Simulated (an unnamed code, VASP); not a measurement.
# Si3Sn in VASP and in the unnamed code

```
Si Sn
1.0
     3.28644    0.00000    0.00000
     0.00000    3.28644    0.00000
     0.00000    0.00000    6.78753
Si Sn
3 1
Direct
  0.00000 0.00000 0.00000
  0.50000 0.50000 0.18463
  0.50000 0.50000 0.81537
  0.00000 0.00000 0.50000
```

Alike in both runs: task relaxation of cell and atoms; functional PBE; k mesh 14 × 14 × 8; occupations gaussian, width 0.1 eV; no spin polarisation.

|  | VASP | unnamed code |
| --- | --- | --- |
| version | VASP 6.6.1 | unnamed code |
| potentials or method | VASP PAW PBE potentials, release 64 (Si, Sn_d) | scalar-relativistic, plane waves, PAW |
| plane-wave cutoff (eV) | 500 | 420 |
| valence electrons in the cell | 26 | 26 |

|  | VASP | unnamed code | unnamed code less VASP |
| --- | --- | --- | --- |
| gap on the k mesh at the Fermi level, each at its own relaxed structure (eV) | none | none | - |
| relaxed volume (Å³/atom) | 18.27 | 18.27 | +0.006 |
| relaxed length of the cell vector where the two differ most in proportion (Å) | 6.782 | 6.777 | -0.0046 |

A gap of «none» marks a metal or a gap that the smearing closes.

Noted on VASP's run: too few bands were computed for a metal, which may touch its energy and stress.

How long it took:

|  | VASP | unnamed code |
| --- | --- | --- |
| wall time | not given | 80 s |
| run on | 1 core | 1 thread |
| processor | virtual AMD Turin | Intel Xeon Platinum 8259CL (Skylake/Cascade Lake) |
| launch command | `mpirun -np 1 vasp_std > vasp.out` | `dft run input.yaml --threads 1 --pin off --max-ram 2560MiB --backend cpu --events-out ev --progress --plain --runs-dir out` |

Each run was timed once on a host shared with other jobs, which can slow it. The unnamed code's time covers its whole relaxation, of 5 steps. The unnamed code was a development build.

Refining the calculation:

There is a warning in the output of the VASP run above:

```
Your highest band is occupied at some k-points! Unless you are
performing a calculation for an insulator or semiconductor, without
unoccupied bands, you have included TOO FEW BANDS!! Please increase
the parameter NBANDS in file INCAR to ensure that the highest band
is unoccupied at all k-points. It is always recommended to include
a few unoccupied bands to accelerate the convergence of
molecular-dynamics runs (even for insulators or semiconductors),
since the presence of unoccupied bands improves wavefunction
prediction and helps to suppress 'band-crossings'.
```

With 17 bands the highest one wasn't always empty. A run without an empty band can't tell whether further states should be occupied, and if they should, its results are off.

So the calculation was run again with this line in the INCAR, all else as before:

```
NBANDS = 24
```

The warning no longer appears.

|  | first run | second run |
| --- | --- | --- |
| relaxed volume per atom (Å³) | 18.27 | 18.24 |
| relaxed length of the third cell vector (Å) | 6.782 | 6.777 |

Here the values hardly move, which could only be known by checking.

Both runs used VASP 6.6.1, the later one in a build with local bug fixes.
